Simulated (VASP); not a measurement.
# GW-BSE spectrum of TiO2, part 2 of 3

Wanted: the lowest vertical excitons of TiO2 and its absorption. The cell has space group P3_121. The start is a cell from a database of measured crystal structures.

VASP 6.6.1, plane waves and PAW; the level of theory is named at each step.

So far. Step 2 (Ground state): The cell has a gap of 3.71 eV on mesh and path and a pressure of -2.4 GPa, which holds the misfit of the given cell and coordinates with this functional, and any error of cutoff, mesh and data sets. Forces of up to 2.1 eV/Å remain in these settings, which points to faulty coordinates in the entry.

## Step 3: Empty bands

Level of this step: LDA, no spin polarisation; plane waves and PAW (Ti_sv_GW, O_GW) (VASP).

The next step needs empty bands that the ground-state run didn't converge, so the Hamiltonian is diagonalised exactly for NBANDS bands, in a single step. LOPTICS writes the k-derivatives of the orbitals (WAVEDER), which give the long-wavelength limit of the screening.

The input, INCAR:

```
SYSTEM = TiO2
PREC = Accurate
ENCUT = 440
ISMEAR = 0
SIGMA = 0.01
LREAL = .FALSE.
GGA = CA
NBANDS = 344
LASPH = .TRUE.
ALGO = Exact
NELM = 1
LWAVE = .TRUE.
LCHARG = .FALSE.
LOPTICS = .TRUE.
NEDOS = 1000
CSHIFT = 0.1
```

The input, POSCAR:

```
TiO2
1.0
    5.2910000000      0.0000000000      0.0000000000
   -2.6455000000      4.5821404114      0.0000000000
    0.0000000000      0.0000000000      6.1330000000
Ti O
3 6
Direct
    0.4530000000      0.0000000000      0.3333333333
    0.0000000000      0.4530000000      0.6666666667
    0.5470000000      0.5470000000      0.0000000000
    0.4080000000      0.3030000000      0.2150000000
    0.6970000000      0.1050000000      0.5483333333
    0.8950000000      0.5920000000      0.8816666667
    0.3030000000      0.4080000000      0.7850000000
    0.1050000000      0.6970000000      0.4516666667
    0.5920000000      0.8950000000      0.1183333333
```

The input, KPOINTS:

```
Automatic mesh
0
Gamma
3 3 4
0 0 0
```

The projector-augmented-wave data sets are Ti_sv_GW and O_GW (LDA family, release 64).

Command:

```console
$ mpirun -np 8 vasp_std
```

What it wrote:

```text
[banner, memory and clock lines left out]
running    8 mpi-ranks, on    1 nodes
 distrk:  each k-point on    8 cores,    1 groups
 distr:  one band on    1 cores,    8 groups

 POSCAR found type information on POSCAR TiO
 POSCAR found :  2 types and       9 ions
 [... a notice as in an earlier step ...]

 LDA part: xc-table for (Slater(with rela. corr.)+CA(PZ))
 , standard interpolation
 found WAVECAR, reading the header
  number of bands has changed, file:    46 present:   344
  trying to continue reading WAVECAR, but it might fail
 POSCAR, INCAR and KPOINTS ok, starting setup
 FFT: planning ... GRIDC
 FFT: planning ... GRID_SOFT
 FFT: planning ... GRID
 reading WAVECAR
 random initialization beyond band           46
 the WAVECAR file was read successfully
 initial charge from wavefunction
 entering main loop
       N       E                     dE             d eps       ncg     rms          rms(c)
DIA:   1    -0.926946856250E+02   -0.92695E+02    0.00000E+00     0   0.000E+00
   1 F= -.92694686E+02 E0= -.92694686E+02  d E =-.115145E-54
 writing wavefunctions
 optical routines
 imaginary and real dielectric function
 recalculating local potential from charge density
 direction            1
 direction            2
 direction            3
```

The job ended after 3.2 min (8 MPI ranks of AMD EPYC 7R43, shared host; peak memory 3.6 GiB).

From OUTCAR (step 3):

```text
 Found     10 irreducible k-points:

   k-points           NKPTS =     10   k-points in BZ     NKDIM =     10   number of bands    NBANDS=    344

   NELECT =      72.0000    total number of electrons

 E-fermi :  -0.6614

 k-point     1 :       0.0000    0.0000    0.0000
  band No.  band energies     occupation
    ...
     32      -1.4973      2.00000
     33      -1.4437      2.00000
     34      -1.0240      2.00000
     35      -0.9969      2.00000
     36      -0.9969      2.00000
     37       2.9881      0.00000
     38       3.5292      0.00000
     39       3.5292      0.00000
     40       3.9643      0.00000
     41       3.9643      0.00000
    ...

 k-point     2 :       0.3333    0.0000    0.0000
  band No.  band energies     occupation
    ...
     32      -1.4711      2.00000
     33      -1.4490      2.00000
     34      -1.3194      2.00000
     35      -1.0958      2.00000
     36      -0.7985      2.00000
     37       3.1454      0.00000
     38       3.2592      0.00000
     39       3.5901      0.00000
     40       3.9006      0.00000
     41       4.2515      0.00000
    ...

  Total       -3.6333047     -3.6333047      0.4445781      0.0000000      0.0000000      0.0000000
  in kB      -39.1501366    -39.1501366      4.7904856      0.0000000      0.0000000      0.0000000
  external PRESSURE =     -24.5032625 kB  Pullay stress =       0.0000000 kB

 POSITION                                       TOTAL-FORCE (eV/Angst)
 -----------------------------------------------------------------------------------
      2.39682      0.00000      2.04433        -2.057892      0.000000      0.000000
     -1.19841      2.07571      4.08867         1.028946     -1.782187      0.000000
      1.44709      2.50643      0.00000         1.028946      1.782187      0.000000
      1.35714      1.38839      1.31860         0.572717     -1.270626      1.182232
      3.41005      0.48112      3.36293         0.814036      1.131300      1.182232
      3.16931      2.71263      5.40726        -1.386753      0.139325      1.182232
      0.52381      1.86951      4.81440        -1.386753     -0.139325     -1.182232
     -1.28836      3.19375      2.77007         0.572717      1.270626     -1.182232
      0.76455      4.10102      0.72574         0.814036     -1.131300     -1.182232
 -----------------------------------------------------------------------------------
    total drift:                               -0.000000     -0.000002      0.000000

  FREE ENERGIE OF THE ION-ELECTRON SYSTEM (eV)
  ---------------------------------------------------
  free  energy   TOTEN  =       -92.6946856250 eV

  energy  without entropy=      -92.6946856250  energy(sigma->0) =      -92.69468563

 plasma frequency squared (from intraband transitions) (eV^2)
  --------------------------------------------------------------------------------------
       0.000       0.000       0.000
       0.000       0.000       0.000
       0.000      -0.000       0.000

[... 8 parts as in an earlier step ...]

[... 5 further parts left out ...]
```

The gap is read on the k-mesh alone, so it is an upper bound where the band edges lie off the mesh.

A gap read on the k-mesh alone can miss the band edges.

Numbers from this step:

* gap on the k-mesh: 3.758 eV
* least direct gap on the k-mesh: 3.813 eV

WAVECAR now holds 344 bands for 72 electrons. Its independent-particle dielectric tensor has xx, yy, zz = 4.0, 4.0, 4.7 on this mesh, which isn't tested for convergence in mesh or bands and lacks local fields.

## Step 4: G0W0

This step: G0W0 on LDA, no spin polarisation; plane waves and PAW (Ti_sv_GW, O_GW) (VASP 6.6.1).

One pass of GW corrects the levels to first order, with G and W from the starting orbitals. LWAVE keeps the quasiparticle levels in WAVECAR, and the W files hold the screened interaction for the next step.

The input, INCAR:

```
SYSTEM = TiO2
PREC = Accurate
ENCUT = 440
ISMEAR = 0
SIGMA = 0.01
LREAL = .FALSE.
GGA = CA
NBANDS = 344
LASPH = .TRUE.
ALGO = EVGW0
NELMGW = 1
ENCUTGW = 100
NOMEGA = 48
PRECFOCK = Fast
NBANDSGW = 48
LWAVE = .TRUE.
LCHARG = .FALSE.
```

POSCAR is that of step 3.

KPOINTS is that of step 3.

Command:

```console
$ mpirun -np 8 vasp_std
```

What it wrote:

```text
[banner, memory and clock lines left out]
running    8 mpi-ranks, on    1 nodes
 distrk:  each k-point on    8 cores,    1 groups
 distr:  one band on    1 cores,    8 groups

 POSCAR found type information on POSCAR TiO
 POSCAR found :  2 types and       9 ions
 [... a notice as in an earlier step ...]

|                                                                             |
|           W    W    AA    RRRRR   N    N  II  N    N   GGGG   !!!           |
|           W    W   A  A   R    R  NN   N  II  NN   N  G    G  !!!           |
|           W    W  A    A  R    R  N N  N  II  N N  N  G       !!!           |
|           W WW W  AAAAAA  RRRRR   N  N N  II  N  N N  G  GGG   !            |
|           WW  WW  A    A  R   R   N   NN  II  N   NN  G    G                |
|           W    W  A    A  R    R  N    N  II  N    N   GGGG   !!!           |
|                                                                             |
|     The default for ENCUTGWSOFT is different in this version of VASP.       |
|     please manually set ENCUTGWSOFT =100 in the INCAR file.                 |
|                                                                             |

 LDA part: xc-table for (Slater(with rela. corr.)+CA(PZ))
 , standard interpolation
 found WAVECAR, reading the header
 POSCAR, INCAR and KPOINTS ok, starting setup
 FFT: planning ... GRIDC
 FFT: planning ... GRID_SOFT
 FFT: planning ... GRID
 reading WAVECAR
 the WAVECAR file was read successfully
 initial charge from wavefunction
 available memory per node:     84.01 GB, setting MAXMEM to     86029

 The Fermi energy was updated, please check that it is located mid-gap
 values below the HOMO (VB) or above the LUMO (CB) will cause erroneous energies
 E-fermi :   1.1091

 calculate exact exchange contribution
 the WAVEDER file was read successfully
energies w=
    0.000    0.000    1.598    0.000    3.190    0.000    4.772    0.000
    6.338    0.000    7.884    0.000    9.408    0.000   10.908    0.000
   12.382    0.000   13.831    0.000   15.256    0.000   16.657    0.000
   18.038    0.000   19.400    0.000   20.748    0.000   22.084    0.000
   23.412    0.000   24.737    0.000   26.063    0.000   27.395    0.000
   28.737    0.000   30.096    0.000   31.478    0.000   32.888    0.000
   34.334    0.000   35.825    0.000   37.368    0.000   38.974    0.000
   40.655    0.000   42.423    0.000   44.295    0.000   46.288    0.000
   48.425    0.000   50.730    0.000   53.236    0.000   55.981    0.000
   59.014    0.000   62.393    0.000   66.196    0.000   70.521    0.000
   75.500    0.000   81.307    0.000   88.182    0.000   96.464    0.000
  106.648    0.000  119.479    0.000  136.147    0.000  158.657    0.000
 responsefunction array rank=     360
 LDA part: xc-table for (Slater(with rela. corr.)+CA(PZ))
 , standard interpolation

 min. memory requirement per mpi rank    362.3 MB, per node   2898.7 MB

 allocating   6 responsefunctions rank=   360
 shmem allocating  48 responsefunctions rank=   360
 response function shared by NCSHMEM nodes    1
 Doing            6  frequencies on each core in blocks of           48
NQ=   1    0.0000    0.0000    0.0000,
|.........|.........|.........|.........|.........|.........|.........|.........
 performed       1128000 updates of chi_q(r,r)
 total number of BLAS operations       1049.86 Gflops
NQ=   2    0.3333    0.0000    0.0000,
|.........|.........|.........|.........|.........|.........|.........|.........
 performed       3115000 updates of chi_q(r,r)
 total number of BLAS operations       2823.33 Gflops
NQ=   3    0.3333    0.3333    0.0000,
|.........|.........|.........|.........|.........|.........|.........|.........
 performed       4342000 updates of chi_q(r,r)
 total number of BLAS operations       3854.32 Gflops
NQ=   4    0.0000    0.0000    0.2500,
|.........|.........|.........|.........|.........|.........|.........|.........
 performed       5734000 updates of chi_q(r,r)
 total number of BLAS operations       5234.87 Gflops
NQ=   5    0.3333    0.0000    0.2500,
|.........|.........|.........|.........|.........|.........|.........|.........
 performed       7721000 updates of chi_q(r,r)
 total number of BLAS operations       7008.35 Gflops
NQ=   6    0.0000    0.3333    0.2500,
|.........|.........|.........|.........|.........|.........|.........|.........
 performed       9708000 updates of chi_q(r,r)
 total number of BLAS operations       8781.82 Gflops
NQ=   7    0.3333    0.3333    0.2500,
|.........|.........|.........|.........|.........|.........|.........|.........
 performed      11166000 updates of chi_q(r,r)
 total number of BLAS operations      10052.74 Gflops
NQ=   8    0.0000    0.0000    0.5000,
|.........|.........|.........|.........|.........|.........|.........|.........
 performed      12294000 updates of chi_q(r,r)
 total number of BLAS operations      11133.61 Gflops
NQ=   9    0.3333    0.0000    0.5000,
|.........|.........|.........|.........|.........|.........|.........|.........
 performed      14281000 updates of chi_q(r,r)
 total number of BLAS operations      12971.37 Gflops
NQ=  10    0.3333    0.3333    0.5000,
|.........|.........|.........|.........|.........|.........|.........|.........
 performed      15508000 updates of chi_q(r,r)
 total number of BLAS operations      14202.12 Gflops
 resolving degeneracies of screened two electron integrals

 calculate QP shifts <psi_nk| G(iteration)W_0 |psi_nk>: iteration 1
 writing wavefunctions
 entering main loop
```

Wall time 19 min (8 MPI ranks); peak memory 3 GiB; 2.5 h of CPU time.

Parts of OUTCAR (step 4):

```text
 Found     10 irreducible k-points:

   k-points           NKPTS =     10   k-points in BZ     NKDIM =     36   number of bands    NBANDS=    344

   NELECT =      72.0000    total number of electrons

 E-fermi :   1.1091

 QP shifts <psi_nk| G(iteration)W_0 |psi_nk>: iteration 1
 for sc-GW calculations column KS-energies equals QP-energies in previous step
 and V_xc(KS)=  KS-energies - (<T + V_ion + V_H > + <T+V_H+V_ion>^1  + <V_x>^1)
 k-point   1 :       0.0000    0.0000    0.0000
  band No.  KS-energies  QP-energies   sigma(KS)   V_xc(KS)     V^pw_x(r,r')   Z            occupation Imag(sigma)
    ...
     33      -1.4437      -1.9620     -19.3669     -18.6477     -23.7244       0.7207       2.0000       0.4114
     34      -1.0240      -1.5146     -19.6012     -18.9203     -23.9305       0.7206       2.0000       0.3897
     35      -0.9969      -1.4315     -19.8225     -19.2186     -24.0178       0.7196       2.0000       0.3850
     36      -0.9969      -1.4315     -19.8225     -19.2186     -24.0178       0.7196       2.0000       0.3850
     37       2.9881       5.1622     -16.6148     -19.5751     -11.1090       0.7344       0.0000      -0.3935
     38       3.5292       5.6433     -16.8755     -19.7939     -11.5803       0.7244       0.0000      -0.4123
     39       3.5292       5.6433     -16.8755     -19.7939     -11.5803       0.7244       0.0000      -0.4123
     40       3.9643       6.0614     -16.5986     -19.4921     -11.2585       0.7248       0.0000      -0.4228
    ...

 k-point   2 :       0.3333    0.0000    0.0000
  band No.  KS-energies  QP-energies   sigma(KS)   V_xc(KS)     V^pw_x(r,r')   Z            occupation Imag(sigma)
    ...
     33      -1.4490      -1.9723     -19.2900     -18.5628     -23.6281       0.7195       2.0000       0.4103
     34      -1.3194      -1.8041     -19.4263     -18.7517     -23.6771       0.7185       2.0000       0.4026
     35      -1.0958      -1.5525     -19.6442     -19.0096     -23.8908       0.7198       2.0000       0.3891
     36      -0.7985      -1.2501     -19.9175     -19.2925     -24.1948       0.7226       2.0000       0.3783
     37       3.1454       5.3043     -16.5000     -19.4354     -11.1006       0.7355       0.0000      -0.3907
     38       3.2592       5.4174     -16.7978     -19.7617     -11.3973       0.7282       0.0000      -0.4019
     39       3.5901       5.7366     -16.8547     -19.8076     -11.4801       0.7269       0.0000      -0.4103
     40       3.9006       6.0378     -17.1289     -20.0972     -11.7566       0.7200       0.0000      -0.4329
    ...

 k-point   3 :       0.3333    0.3333    0.0000
  band No.  KS-energies  QP-energies   sigma(KS)   V_xc(KS)     V^pw_x(r,r')   Z            occupation Imag(sigma)
    ...
     33      -1.6184      -2.0790     -19.4093     -18.7661     -23.6091       0.7162       2.0000       0.4150
     34      -1.0629      -1.5281     -19.7552     -19.1096     -24.0395       0.7206       2.0000       0.3882
     35      -1.0629      -1.5281     -19.7552     -19.1096     -24.0395       0.7206       2.0000       0.3882
     36      -0.8431      -1.3064     -19.8122     -19.1717     -24.1213       0.7235       2.0000       0.3796
     37       3.0761       5.2465     -16.5637     -19.5244     -11.0858       0.7331       0.0000      -0.3987
     38       3.4725       5.6312     -16.8865     -19.8453     -11.5860       0.7296       0.0000      -0.3990
     39       3.4725       5.6312     -16.8865     -19.8453     -11.5860       0.7296       0.0000      -0.3990
     40       4.3301       6.4709     -17.4253     -20.4388     -11.7842       0.7104       0.0000      -0.4843
    ...

[... 8 parts as in an earlier step ...]

[... 5 further parts left out ...]
```

Numbers from this step:

```yaml
quasiparticle_gap_on_the_mesh: 6.401 eV
smallest_direct_quasiparticle_gap_on_the_mesh: 6.487 eV
gap_of_the_starting_orbitals_on_the_mesh: 3.758 eV
```

GW takes the gap from 3.758 to 6.401 eV. The mesh misses a band edge: at the starting level the path gave a gap 0.04 eV smaller. The band edges change places after GW: the least gap now runs from band 36 at (0.333, 0, 0.25) to band 37 at Γ, while the states that bound the starting gap (band 36 at (0, 0, 0.5), band 37 at Γ) lie 6.417 eV apart. The value holds for 344 bands, ENCUTGW = 100 eV and this mesh, and isn't shown to be converged in them.

## Going back to the frequency grid

One setting of the run of step 4 needs a second look, although the log doesn't warn of it: the frequency grid. NOMEGA = 48 has to cover frequencies up to 159 eV, and near 10 eV its points are 1.50 eV apart. Unless CSHIFT is set, fewer frequencies also mean a wider broadening of the response, and a wide broadening shifts the quasiparticle levels.

The rerun takes more frequencies, sets the end of the grid's dense part (OMEGAMAX), and fixes CSHIFT so that grid and broadening can be tested one at a time. After a fresh ground state and empty bands, the GW step runs with these changes:

```diff
-NOMEGA = 48
+NOMEGA = 384
+MAXMEM = 1400
+OMEGAMAX = 30
+CSHIFT = 0.2
```

MAXMEM only caps each rank's memory. Started by `mpirun -np 8 vasp_std`, it gives these band edges in OUTCAR:

```text
 k-point   5 :       0.3333    0.0000    0.2500
  band No.  KS-energies  QP-energies   sigma(KS)   V_xc(KS)     V^pw_x(r,r')   Z            occupation Imag(sigma)
    ...
     36      -0.7759      -1.1687     -19.8275     -19.2785     -24.2360       0.7155       2.0000       0.0472
    ...
 k-point   1 :       0.0000    0.0000    0.0000
  band No.  KS-energies  QP-energies   sigma(KS)   V_xc(KS)     V^pw_x(r,r')   Z            occupation Imag(sigma)
    ...
     37       2.9882       5.0702     -16.7273     -19.5745     -11.1089       0.7313       0.0000      -0.0745
```

All runs of the test:

| run | NOMEGA | OMEGAMAX (eV) | CSHIFT (eV) | spacing near 10 eV (eV) | gap (eV) | wall time |
| --- | --- | --- | --- | --- | --- | --- |
| first run | 48 | default | default | 1.50 | 6.401 | 19 min |
| the same again | 48 | default | default | 1.50 | 6.400 | 6 min |
| test | 192 | 30 | 0.4 | 0.29 | 6.249 | 12 min |
| test | 192 | 30 | 0.2 | 0.29 | 6.239 | 10 min |
| rerun | 384 | 30 | 0.2 | 0.14 | 6.239 | 9.7 min |

Doubling the grid from 192 to 384 points moves the gap by under 1 meV. Halving the broadening from 0.4 to 0.2 eV moves it by 11 meV. The rerun is thus converged in the frequency integration to about 0.02 eV. Differences are taken before rounding. The first run was on 8 MPI ranks of AMD EPYC 7R43 (Zen 3), shared host. The new runs used another build of VASP 6.6.1, on 8 MPI ranks of AMD EPYC (Zen 4) in a virtual machine, shared host.

The quasiparticle gap on this mesh is 6.24 eV, not 6.40 eV: the first grid put it 0.16 eV (3 %) too high. The GW correction to the starting gap is +2.48 eV in place of +2.64 eV. The smallest direct gap goes from 6.49 to 6.32 eV. Anything else that rests on VASP's first quasiparticle levels still carries the first grid's error. Convergence in the bands, the response cutoff and the k mesh is a separate matter, which this test doesn't settle.

(Part 2 of 3 ends here.)

[Lines on the potential files, build, host, timing and source positions are cut from VASP's logs without a mark.]

[Logs are printed without paths, hosts, clocks, repeated set-up lines and the standing remarks that a program may print on its own settings, such as how far it seeks lower states.]

[Hosts, paths, dates, database ids (printed as entryN), source tags and the programs' standing remarks are cut or masked in the printed files.]

[Pressures printed for these runs are not shown converged in the cutoff: they can be off by several GPa and have the wrong sign.]
